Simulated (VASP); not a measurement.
# WS₂: G0W0 on PBE, by volume over the given one and cell

WS₂, R3m (no. 160), 3 atoms in the cell. PBE, GW; PAW potentials W_sv_GW, S_GW (PBE set).

| Volume over the given one | Cell | Quasiparticle gap on the mesh (eV) | Gap of the starting point on the mesh (eV) | Quasiparticle gap at the zone centre (eV) | Starting gap at the zone centre (eV) | Correction of the gap between the band edges on the mesh (eV) | Time (s) |
|---|---|---|---|---|---|---|---|
| 0.94 | scale = 0.94 | 2.22 | 1.46 | 4.59 | 3.67 | 0.76 | 128 |
| 0.97 | scale = 0.97 | 2.20 | 1.43 | 4.43 | 3.53 | 0.76 | 155 |
| 1 | as given | 2.18 | 1.41 | 4.29 | 3.39 | 0.77 | 150 |
| 1.03 | scale = 1.03 | 2.16 | 1.38 | 4.14 | 3.26 | 0.77 | 155 |

Limits: spin-orbit coupling is left out, which changes the gap somewhat with W; band edges that lie off the 3 × 3 × 3 mesh are missed.

## Input of the first row

INCAR.step1:
```
  PREC = Accurate
  ENCUT = 350
  ISMEAR = 0
  SIGMA = 0.05
  LASPH = True
  LREAL = False
  GGA = PE
  ALGO = Normal
  EDIFF = 1E-8
  NELM = 150
  LWAVE = True
  LCHARG = False
  KPAR = 4
```

INCAR.step2, as INCAR.step1 but for:
```
- ALGO = Normal
- NELM = 150
+ ALGO = Exact
+ NELM = 1
+ ISTART = 1
+ NBANDS = 240
+ LOPTICS = True
```

INCAR.step3:
```
  PREC = Accurate
  ENCUT = 350
  ISMEAR = 0
  SIGMA = 0.05
  LASPH = True
  LREAL = False
  GGA = PE
  ALGO = EVGW0
  NBANDS = 240
  NBANDSGW = 17
  ENCUTGW = 160
  NOMEGA = 48
  PRECFOCK = Fast
  ISTART = 1
  LWAVE = False
  LCHARG = False
  NELMGW = 1
  KPAR = 4
```

KPOINTS:
```
k-points
0
Gamma
  3 3 3
```

POSCAR:
```
WS2
1.0
    1.5467664657      0.8930260354      6.0375157167
   -1.5467664657      0.8930260354      6.0375157167
    0.0000000000     -1.7860520706      6.0375157167
W S
1 2
Direct
    0.0000000000      0.0000000000      0.0000000000
    0.5810000000      0.5810000000      0.5810000000
    0.7503000000      0.7503000000      0.7503000000
```

Commands (each step's output is kept before the next begins):
```
cat potpaw_PBE.64/W_sv_GW/POTCAR potpaw_PBE.64/S_GW/POTCAR > POTCAR
cp INCAR.step1 INCAR
mpirun -np 4 vasp_std > vasp.out
cp INCAR.step2 INCAR
mpirun -np 4 vasp_std > vasp.out
cp INCAR.step3 INCAR
mpirun -np 4 vasp_std > vasp.out
```

VASP 6.6.1 took 128 s on 4 cores (Intel Xeon Platinum 8375C @ 2.90GHz (Ice Lake)), a shared host.

Refining the calculation:

There is a warning in the output of the VASP runs behind these results:

```
Automatic setting of frequency mesh for GW failed. Frequency mesh
properly not suitable for determining QP energies. Consider
increasing number of kpoints.
```

The frequency grid is too coarse. The warning speaks of k-points, but it appears when OMEGAMAX/NOMEGA is more than about half the Kohn–Sham gap, and a denser frequency grid ends it on the same k mesh.

Each run in the table below was done again with the change shown and all else as before, and then once more to test whether that is enough. The warning no longer appears.

| run | change | quantity | first run | second run | third run |
| --- | --- | --- | --- | --- | --- |
| WS2, PBE, 3×3×3 mesh, input cell of 18.28 Å³ per atom | NOMEGA 48 → 96, OMEGAMAX default → 30, then NOMEGA 192 | quasiparticle gap (eV) | 2.16 | 1.90 | 1.90 |
| WS2, PBE, 3×3×3 mesh, input cell of 17.74 Å³ per atom | NOMEGA 48 → 96, OMEGAMAX default → 30, then NOMEGA 192 | quasiparticle gap (eV) | 2.18 | 1.93 | 1.93 |
| WS2, PBE, 3×3×3 mesh, input cell of 17.21 Å³ per atom | NOMEGA 48 → 96, OMEGAMAX default → 30, then NOMEGA 192 | quasiparticle gap (eV) | 2.20 | 1.96 | 1.96 |
| WS2, PBE, 3×3×3 mesh, input cell of 16.68 Å³ per atom | NOMEGA 48 → 96, OMEGAMAX default → 30, then NOMEGA 192 | quasiparticle gap (eV) | 2.22 | 1.99 | 1.99 |

The first change moves the values by up to 0.26 eV, and the next by less than 0.01 eV, which is a guide to the uncertainty that this setting still leaves. The k mesh, the bands and the response cutoff are unchanged, so this says nothing about their convergence.

All runs used VASP 6.6.1, the later ones in a build with local bug fixes that don't change this comparison. The second runs took 212 s to 276 s each on one core of an Intel Xeon, on a shared host.
